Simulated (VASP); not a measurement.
# BeCr3 (Pm-3m) in VASP: notebook

One crystal, BeCr3, is run at these levels: PBEsol+U; tasks: relaxation of cell and atoms.

Everything below comes from runs of VASP 6.6.1. Logs are shortened: lines on timing, memory, paths and dates and some standing lists are left out, and cuts for length are marked.

**1. Starting point**

Symmetry: Pm-3m, No. 221, cubic system. The conventional cell has a = 3.511 Å, b = 3.511 Å, c = 3.511 Å, α = 90.00°, β = 90.00°, γ = 90.00°. Around Cr (site symmetry 4/mmm) lie 8 Cr at 2.48 Å and 4 Be at 2.48 Å. Be (site symmetry m-3m) is surrounded by 12 Cr at 2.48 Å.

The cell comes from a database or a generator and needn't be the stable form of this composition.

**2. Relaxation of cell and atoms, PBEsol+U, collinear spin, ferromagnetic start**

Input file INCAR:

```
SYSTEM = BeCr3
ALGO = Normal
EDIFF = 1E-6
EDIFFG = -0.02
ENCUT = 600
GGA = PS
IBRION = 2
ISIF = 3
ISMEAR = -1
ISPIN = 2
LASPH = .TRUE.
LCHARG = .FALSE.
LDAU = .TRUE.
LDAUJ = 0 0
LDAUL = 2 -1
LDAUPRINT = 1
LDAUTYPE = 2
LDAUU = 6 0
LMAXMIX = 4
LORBIT = 11
LREAL = .FALSE.
LWAVE = .FALSE.
MAGMOM = 3 3 3 0
NELM = 150
NSW = 40
PREC = Accurate
SIGMA = 0.05
```

Input file KPOINTS:

```
k-points
0
G
  6 6 6
  0 0 0
```

Input file POSCAR:

```
BeCr3
1.0
    3.5112140000      0.0000000000      0.0000000000
    0.0000000000      3.5112140000      0.0000000000
    0.0000000000      0.0000000000      3.5112140000
Cr Be
3 1
Direct
    0.5000000000      0.5000000000      0.0000000000
    0.5000000000      0.0000000000      0.5000000000
    0.0000000000      0.5000000000      0.5000000000
    0.0000000000      0.0000000000      0.0000000000
```

Potentials or basis: VASP PAW PBE potentials, release 64 (Cr_pv, Be).

Started as:

```sh
$ cat potpaw_PBE.64/Cr_pv/POTCAR potpaw_PBE.64/Be/POTCAR > POTCAR
$ mpirun -np 1 vasp_std > vasp.out
```

OUTCAR:

```text
SYSTEM = BeCr3
   EDIFF = 1E-6
   EDIFFG = -0.02
   ENCUT = 600
   GGA = PS
   IBRION = 2
   ISIF = 3
   ISMEAR = -1
   ISPIN = 2
   LASPH = .TRUE.
   LORBIT = 11
   LREAL = .FALSE.
   NELM = 150
   NSW = 40
   PREC = Accurate

 ion  position               nearest neighbor table
   1  0.500  0.500  0.000-   2 2.48   3 2.48   4 2.48   2 2.48   3 2.48   2 2.48   4 2.48   2 2.48
                             3 2.48   4 2.48   3 2.48   4 2.48
   2  0.500  0.000  0.500-   1 2.48   3 2.48   4 2.48   1 2.48   4 2.48   1 2.48   3 2.48   1 2.48
                             3 2.48   4 2.48   4 2.48   3 2.48
   3  0.000  0.500  0.500-   1 2.48   2 2.48   4 2.48   1 2.48   4 2.48   2 2.48   4 2.48   4 2.48
                             1 2.48   2 2.48   1 2.48   2 2.48
   4  0.000  0.000  0.000-   1 2.48   2 2.48   3 2.48   2 2.48   3 2.48   1 2.48   3 2.48   3 2.48
                             1 2.48   2 2.48   2 2.48   1 2.48

  LATTYP: Found a simple cubic cell.
 ALAT       =     3.5112140000

  Lattice vectors:

 A1 = (   3.5112140000,   0.0000000000,   0.0000000000)
 A2 = (   0.0000000000,   3.5112140000,   0.0000000000)
 A3 = (   0.0000000000,   0.0000000000,   3.5112140000)

Analysis of symmetry for initial positions (statically):
=====================================================================
 Subroutine PRICEL returns:
 Original cell was already a primitive cell.

 Routine SETGRP: Setting up the symmetry group for a
 simple cubic supercell.

 Subroutine GETGRP returns: Found 48 space group operations
 (whereof 48 operations were pure point group operations)
 out of a pool of 48 trial point group operations.

The static configuration has the point symmetry O_h .

Analysis of symmetry for dynamics (positions and initial velocities):
=====================================================================
 Subroutine PRICEL returns:
 Original cell was already a primitive cell.

 Routine SETGRP: Setting up the symmetry group for a
 simple cubic supercell.

 Subroutine GETGRP returns: Found 48 space group operations
 (whereof 48 operations were pure point group operations)
 out of a pool of 48 trial point group operations.

The dynamic configuration has the point symmetry O_h .

Analysis of structural, dynamic, and magnetic symmetry:
=====================================================================
 Subroutine PRICEL returns:
 Original cell was already a primitive cell.

 Routine SETGRP: Setting up the symmetry group for a
 simple cubic supercell.

 Subroutine GETGRP returns: Found 48 space group operations
 (whereof 48 operations were pure point group operations)
 out of a pool of 48 trial point group operations.

The overall configuration has the point symmetry O_h .

 Subroutine INISYM returns: Found 48 space group operations
 (whereof 48 operations are pure point group operations),
 and found     1 'primitive' translations

----------------------------------------------------------------------------------------

                                     Primitive cell

  volume of cell :      43.2884

  direct lattice vectors                    reciprocal lattice vectors
     3.511214000  0.000000000  0.000000000     0.284801781  0.000000000  0.000000000
     0.000000000  3.511214000  0.000000000     0.000000000  0.284801781  0.000000000
     0.000000000  0.000000000  3.511214000     0.000000000  0.000000000  0.284801781

  length of vectors
     3.511214000  3.511214000  3.511214000     0.284801781  0.284801781  0.284801781

  position of ions in fractional coordinates (direct lattice)
     0.500000000  0.500000000  0.000000000
     0.500000000  0.000000000  0.500000000
     0.000000000  0.500000000  0.500000000
[... 40 lines left out ...]
  0.500000  0.000000  0.000000      3.000000
  0.166667  0.166667  0.000000     12.000000
  0.333333  0.166667  0.000000     24.000000
[... 12 lines left out ...]
  0.500000  0.500000  0.333333      6.000000
  0.500000  0.500000  0.500000      1.000000
   k-points           NKPTS =     20   k-points in BZ     NKDIM =     20   number of bands    NBANDS=     28
   number of dos      NEDOS =    301   number of ions     NIONS =      4
   total plane-waves  NPLWV =  21952
   dimension x,y,z NGX =    28 NGY =   28 NGZ =   28
   dimension x,y,z NGXF=    56 NGYF=   56 NGZF=   56
   ions per type =               3   1
   NGX,Y,Z   is equivalent  to a cutoff of  13.26, 13.26, 13.26 a.u.
   NGXF,Y,Z  is equivalent  to a cutoff of  26.51, 26.51, 26.51 a.u.
 SYSTEM =  BeCr3
   PREC   = accura    normal or accurate (medium, high low for compatibility)
   ISTART =      0    job   : 0-new  1-cont  2-samecut
   ICHARG =      2    charge: 1-file 2-atom 10-const
   ISPIN  =      2    spin polarized calculation?
   LNONCOLLINEAR =      F non collinear calculations
   LSORBIT =      F    spin-orbit coupling
   LASPH  =      T    aspherical Exc in radial PAW
   ENCUT  =  600.0 eV  44.10 Ry    6.64 a.u.   7.01  7.01  7.01*2*pi/ulx,y,z
   NELM   =    150;   NELMIN=  2; NELMDL= -5     # of ELM steps
   EDIFF  = 0.1E-05   stopping-criterion for ELM
   LREAL  =      F    real-space projection
   EDIFFG = -.2E-01   stopping-criterion for IOM
   NSW    =     40    number of steps for IOM
   IBRION =      2    ionic relax: 0-MD 1-quasi-New 2-CG
   NFREE  =      1    steps in history (QN), initial steepest desc. (CG)
   ISIF   =      3    stress and relaxation
   ISYM   =      2    0-nonsym 1-usesym 2-fastsym
   POTIM  = 0.5000    time-step for ionic-motion
   TEBEG  =    0.0;   TEEND  =   0.0 temperature during run
   PSTRESS=    0.0 pullay stress
   NELECT =      38.0000    total number of electrons
   NUPDOWN=      -1.0000    fix difference up-down
   EMIN   =  10.00;   EMAX   =-10.00  energy-range for DOS
   EFERMI =   0.00;   METHOD = LEGACY
   ISMEAR =    -1;   SIGMA  =   0.05  broadening in eV -4-tet -1-fermi 0-gaus
   EFERMI_NEDOS =   21; number of points for ismear=-14 and -15
   IALGO  =     38    algorithm
   IMIX   =      4    mixing-type and parameters
     AMIX     =   0.40;   BMIX     =  1.00
     AMIX_MAG =   1.60;   BMIX_MAG =  1.00
  volume/ion in A,a.u.               =      10.82        73.03
  Fermi-wavevector in a.u.,A,eV,Ry     =   1.567516  2.962176 33.430975  2.457107
  Thomas-Fermi vector in A             =   2.669684
   LORBIT       =     11    0 simple, 1 ext, 2 COOP (PROOUT), +10 PAW based schemes
 LDA+U is selected, type is set to LDAUTYPE =  2
   angular momentum for each species LDAUL =     2   -1
   U (eV)           for each species LDAUU =   6.0  0.0
   J (eV)           for each species LDAUJ =   0.0  0.0
   GGA     = PS    functional components
   LHFCALC =     F    Hartree Fock is set to
   AEXX    =    0.0000 exact exchange contribution
   IVDW    =     0    specifies the selected vdW correction
   LEPSILON=     F    determine dielectric tensor
   LRPA    =     F    only Hartree local field effects (RPA)
 conjugate gradient relaxation of ions
 spin polarized calculation
  energy-cutoff  :      600.00
  volume of cell :       43.29
 maximum number of plane-waves:      1472
   NGX = 15   NGY = 15   NGZ = 15

--------------------------------------- Ionic step        1  -------------------------------------------

 number of electron      37.9999984 magnetization       8.5781036

 number of electron      37.9999984 magnetization      11.1900027

 Free energy of the ion-electron system (eV)
  ---------------------------------------------------
  entropy T*S    EENTRO =        -0.01889057
  ext. energy  EPLUGINS =         0.00000000
  ---------------------------------------------------
  free energy    TOTEN  =       -16.83136270 eV

  energy without entropy =      -16.81247213  energy(sigma->0) =      -16.82191742

 E-fermi :  10.0203     XC(G=0): -12.9001

 val. band max:        9.9993378740   @ k =   0.1667   0.0000   0.0000
 cond. band min:      10.0230609802   @ k =   0.5000   0.5000   0.0000
 fundamental gap:      0.0237231062
 Fermi energy:        10.0202729121

 spin component 1

 k-point     1 :       0.0000    0.0000    0.0000
  band No.  band energies     occupation
      1     -33.7370      1.00000
      2     -33.7370      1.00000
      3     -33.7370      1.00000
      4     -33.1517      1.00000
      5     -33.1517      1.00000
      6     -33.1517      1.00000
[... 1401 lines left out ...]
  o =  0.0057  v =  0.0000  0.0000  0.0000  0.0000  0.0000 -0.0109  0.0000  0.0000 -0.9999  0.0000      0.0000  0.0000  0.0000  0.0000  0.0000  0.0000  0.0000  0.0000  0.0000  0.0000
  o =  0.0057  v =  0.0000  0.0000  0.0000  0.0000  0.0000  0.9999  0.0000 -0.0000 -0.0109  0.0000      0.0000  0.0000  0.0000  0.0000  0.0000  0.0000  0.0000  0.0000  0.0000  0.0000
  o =  0.0097  v =  0.0000  0.0000  0.0000  0.0000  0.0000  0.0000 -0.0000  0.8660  0.0000  0.5000      0.0000  0.0000  0.0000  0.0000  0.0000  0.0000  0.0000  0.0000  0.0000  0.0000
  o =  0.0107  v =  0.0000  0.0000  0.0000  0.0000  0.0000  0.0000 -0.0000  0.5000 -0.0000 -0.8660      0.0000  0.0000  0.0000  0.0000  0.0000  0.0000  0.0000  0.0000  0.0000  0.0000
  o =  0.0168  v =  0.0000  0.0000  0.0000  0.0000  0.0000  0.0000 -1.0000 -0.0000 -0.0000  0.0000      0.0000  0.0000  0.0000  0.0000  0.0000  0.0000  0.0000  0.0000  0.0000  0.0000
  o =  0.8204  v =  1.0000  0.0000  0.0000  0.0000  0.0000  0.0000  0.0000  0.0000  0.0000  0.0000      0.0000  0.0000  0.0000  0.0000  0.0000  0.0000  0.0000  0.0000  0.0000  0.0000
  o =  0.8204  v =  0.0000 -0.0000  0.0000  1.0000 -0.0000  0.0000  0.0000  0.0000  0.0000  0.0000      0.0000  0.0000  0.0000  0.0000  0.0000  0.0000  0.0000  0.0000  0.0000  0.0000
  o =  0.8525  v =  0.0000 -0.0000 -0.8660  0.0000 -0.5000  0.0000  0.0000  0.0000  0.0000  0.0000      0.0000  0.0000  0.0000  0.0000  0.0000  0.0000  0.0000  0.0000  0.0000  0.0000
  o =  0.8540  v =  0.0000  1.0000 -0.0000  0.0000 -0.0000  0.0000  0.0000  0.0000  0.0000  0.0000      0.0000  0.0000  0.0000  0.0000  0.0000  0.0000  0.0000  0.0000  0.0000  0.0000
  o =  0.8870  v =  0.0000  0.0000 -0.5000  0.0000  0.8660  0.0000  0.0000  0.0000  0.0000  0.0000      0.0000  0.0000  0.0000  0.0000  0.0000  0.0000  0.0000  0.0000  0.0000  0.0000

 number of electron      37.9999922 magnetization      13.9815627

 Free energy of the ion-electron system (eV)
  ---------------------------------------------------
  entropy T*S    EENTRO =        -0.01240303
  ext. energy  EPLUGINS =         0.00000000
  ---------------------------------------------------
  free energy    TOTEN  =       -20.72070524 eV

  energy without entropy =      -20.70830221  energy(sigma->0) =      -20.71450372

 E-fermi :   5.4403     XC(G=0): -10.5126

 val. band max:        5.3765680860   @ k =   0.3333   0.1667   0.1667
 cond. band min:       5.4479052758   @ k =   0.1667   0.1667   0.0000
 fundamental gap:      0.0713371897
 Fermi energy:         5.4402753827

 spin component 1

 k-point     1 :       0.0000    0.0000    0.0000
  band No.  band energies     occupation
      1     -37.3725      1.00000
      2     -37.3725      1.00000
      3     -37.3725      1.00000
      4     -37.2203      1.00000
      5     -37.2203      1.00000
      6     -37.2203      1.00000
[... 1263 lines left out ...]
  FREE ENERGIE OF THE ION-ELECTRON SYSTEM (eV)
  ---------------------------------------------------
  free  energy   TOTEN  =       -20.7207052408 eV

  energy  without entropy=      -20.7083022075  energy(sigma->0) =      -20.71450372

 reached required accuracy - stopping structural energy minimisation

 total charge

# of ion       s       p       d       tot
------------------------------------------
    1        0.259   6.161   4.261  10.681
    2        0.259   6.161   4.261  10.681
    3        0.259   6.161   4.261  10.681
    4        0.411   0.380   0.000   0.792
--------------------------------------------------
tot          1.190  18.863  12.782  32.834

 magnetization (x)

# of ion       s       p       d       tot
------------------------------------------
    1        0.032   0.066   4.166   4.264
    2        0.032   0.066   4.166   4.264
    3        0.032   0.066   4.166   4.264
    4       -0.083  -0.061   0.000  -0.143
--------------------------------------------------
tot          0.012   0.138  12.497  12.647
```

It took 78 s on 1 thread of Intel Xeon 6975P-C (Granite Rapids), shared host; peak memory 0.2 GiB.

What came out:

```yaml
Free_energy: -20.7207 eV
Relaxed_volume: 17.18 Å³/atom
Relaxed_cell: a = 4.096 Å, b = 4.096 Å, c = 4.096 Å, α = 90.00°, β = 90.00°, γ = 90.00°
Space_group_after_relaxing_to_0.05_Å: Pm-3m (No. 221)
Energy_gained_by_relaxing: 972.3 meV/atom
Ionic_steps: 3
Pressure_after_relaxing: -0.1 GPa
Net_moment: 13.98 μB per cell
Site_moments: Cr +4.26; Be -0.14 μB
Valence_electrons_inside_the_program's_atomic_spheres: Cr 10.68; Be 0.79
```

The path:
```csv
step,energy change (eV),largest force (eV/Å),pressure (GPa),volume (Å³)
1,0.0000,0.0000,63.96,43.29
2,-3.7308,0.0000,-5.87,76.39
3,-3.8893,0.0000,-0.09,68.74
```

Final structure:
```cif
data_structure
_symmetry_space_group_name_H-M 'P 1'
_symmetry_Int_Tables_number 1
_cell_length_a 4.0964
_cell_length_b 4.0964
_cell_length_c 4.0964
_cell_angle_alpha 90.000
_cell_angle_beta 90.000
_cell_angle_gamma 90.000
_cell_volume 68.74
loop_
_atom_site_label
_atom_site_type_symbol
_atom_site_fract_x
_atom_site_fract_y
_atom_site_fract_z
_atom_site_occupancy
Cr1 Cr 0.50000 0.50000 0.00000 1
Cr2 Cr 0.50000 0.00000 0.50000 1
Cr3 Cr 0.00000 0.50000 0.50000 1
Be1 Be 0.00000 0.00000 0.00000 1
```

Eigenvalues of the final occupation matrices:
```
    site  spin  trace               eigenvalues
site 1 d     1   4.23  0.82 0.82 0.85 0.85 0.89
site 1 d     2   0.05  0.01 0.01 0.01 0.01 0.02
site 2 d     1   4.23  0.82 0.82 0.85 0.85 0.89
site 2 d     2   0.05  0.01 0.01 0.01 0.01 0.02
site 3 d     1   4.23  0.82 0.82 0.85 0.85 0.89
site 3 d     2   0.05  0.01 0.01 0.01 0.01 0.02
```

Caveat: the electronic state changed during the relaxation; the volume moved by over 15 % at a fixed basis, so the end points are rough; the bands computed are all filled at some k points, so no gap is given; the PAW data sets were made with another functional, which shifts forces and pressure a little; the U is typed as a test and isn't derived for this compound. The state reached can hang on the start; a lower one may exist.

**3. Relaxation of cell and atoms, PBEsol+U, collinear spin, ferromagnetic start**

INCAR: that of step 2 with these lines changed.

```diff
@@ -17,3 +17,3 @@
 LDAUTYPE = 2
-LDAUU = 6 0
+LDAUU = 8 0
 LMAXMIX = 4
```

KPOINTS is that of step 2.

POSCAR is that of step 2.

Potentials or basis: VASP PAW PBE potentials, release 64 (Cr_pv, Be).

Started as:

```sh
$ cat potpaw_PBE.64/Cr_pv/POTCAR potpaw_PBE.64/Be/POTCAR > POTCAR
$ mpirun -np 1 vasp_std > vasp.out
```

It took 1.9 min on 1 thread of Intel Xeon 6975P-C (Granite Rapids), shared host; peak memory 0.2 GiB.

It converged, with:

```
Free energy                                           : -18.7720 eV
Relaxed volume                                        : 17.44 Å³/atom
Relaxed cell                                          : a = 4.117 Å, b = 4.117 Å, c = 4.117 Å, α = 90.00°, β = 90.00°, γ = 90.00°
Space group after relaxing (to 0.05 Å)                : Pm-3m (No. 221)
Energy gained by relaxing                             : 1134.7 meV/atom
Ionic steps                                           : 7
Pressure after relaxing                               : 0.2 GPa
Net moment                                            : 14.30 μB per cell
Site moments                                          : Cr +4.38; Be -0.14 μB
Valence electrons inside the program's atomic spheres : Cr 10.74; Be 0.78
```

The path:
```
step  energy change (eV)  largest force (eV/Å)  pressure (GPa)  volume (Å³)
   1              0.0000                0.0000           81.57        43.29
   2             -3.9690                0.0000           -8.37        87.80
   3             -4.5357                0.0000            0.97        68.93
   4             -4.5386                0.0000           -0.31        70.39
   5             -4.5388                0.0000            0.20        69.76
   6             -4.5388                0.0000            0.21        69.76
   7             -4.5388                0.0000            0.18        69.76
```

Final structure:
```cif
data_structure
_symmetry_space_group_name_H-M 'P 1'
_symmetry_Int_Tables_number 1
_cell_length_a 4.1166
_cell_length_b 4.1166
_cell_length_c 4.1166
_cell_angle_alpha 90.000
_cell_angle_beta 90.000
_cell_angle_gamma 90.000
_cell_volume 69.76
loop_
_atom_site_label
_atom_site_type_symbol
_atom_site_fract_x
_atom_site_fract_y
_atom_site_fract_z
_atom_site_occupancy
Cr1 Cr 0.50000 0.50000 0.00000 1
Cr2 Cr 0.50000 0.00000 0.50000 1
Cr3 Cr 0.00000 0.50000 0.50000 1
Be1 Be 0.00000 0.00000 0.00000 1
```

Levels at points of the mesh, in eV from the Fermi level:
Spin up:
```
           k point  band 24  band 25  band 26  band 27  band 28
(0.00, 0.00, 0.00)    -1.02    -1.02     0.37     0.37     0.37
(0.50, 0.00, 0.00)    -2.19    -1.93    -1.02     3.48     3.48
(0.50, 0.50, 0.00)    -1.96    -1.66    -1.00    -0.05    -0.05
(0.50, 0.50, 0.50)    -1.41    -1.28    -1.28    -1.28    -1.11
```
Spin down:
```csv
k point,band 8,band 9,band 10,band 11,band 12,band 13,band 14,band 15,band 16,band 17
"(0.00, 0.00, 0.00)",-38.11,-38.11,-6.20,0.58,1.20,1.20,1.20,2.37,2.37,4.51
"(0.50, 0.00, 0.00)",-38.13,-38.13,-4.43,-3.58,1.32,1.32,1.73,3.53,4.23,4.23
"(0.50, 0.50, 0.00)",-38.15,-38.10,-3.05,-2.01,-2.01,-0.67,1.58,4.30,4.88,4.88
"(0.50, 0.50, 0.50)",-38.10,-38.10,-2.17,-0.71,-0.71,-0.71,1.12,1.26,1.26,1.26
```

Eigenvalues of the final occupation matrices:
```tsv
site	spin	trace	eigenvalues
site 1 d	1	4.34	0.85 0.85 0.87 0.88 0.90
site 1 d	2	0.03	0.00 0.00 0.01 0.01 0.01
site 2 d	1	4.34	0.85 0.85 0.87 0.88 0.90
site 2 d	2	0.03	0.00 0.00 0.01 0.01 0.01
site 3 d	1	4.34	0.85 0.85 0.87 0.88 0.90
site 3 d	2	0.03	0.00 0.00 0.01 0.01 0.01
```

Caveat: the electronic state changed during the relaxation; the volume moved by over 15 % at a fixed basis, so the end points are rough; the bands computed are all filled at some k points, so no gap is given; the PAW data sets were made with another functional, which shifts forces and pressure a little; the U is typed as a test and isn't derived for this compound.

A second look at the settings:

There is a warning in the output of the VASP runs behind these results:

```
Your highest band is occupied at some k-points! Unless you are
performing a calculation for an insulator or semiconductor, without
unoccupied bands, you have included TOO FEW BANDS!! Please increase
the parameter NBANDS in file INCAR to ensure that the highest band
is unoccupied at all k-points. It is always recommended to include
a few unoccupied bands to accelerate the convergence of
molecular-dynamics runs (even for insulators or semiconductors),
since the presence of unoccupied bands improves wavefunction
prediction and helps to suppress 'band-crossings'.
```

With so few bands the highest one wasn't always empty. A run without an empty band can't tell whether further states should be occupied, and if they should, its results are off.

The runs in the next table were repeated with the change shown and all else as before. The warning no longer appears.

| run | change | quantity | first run | second run |
| --- | --- | --- | --- | --- |
| BeCr3, PBEsol+U, 6×6×6 mesh, LDAUU 8 0 | NBANDS default → 40 | relaxed volume per atom (Å³) | 17.44 | 17.45 |
| BeCr3, PBEsol+U, 6×6×6 mesh, LDAUU 6 0 | NBANDS default → 40 | size of the cell's net moment (μB) | 13.98 | 13.98 |

The values in the table hardly move, which could only be known by checking.

All runs used VASP 6.6.1, the later ones in a build with local bug fixes. The second runs took 190 s each on one core of an Intel Xeon, on a shared host.
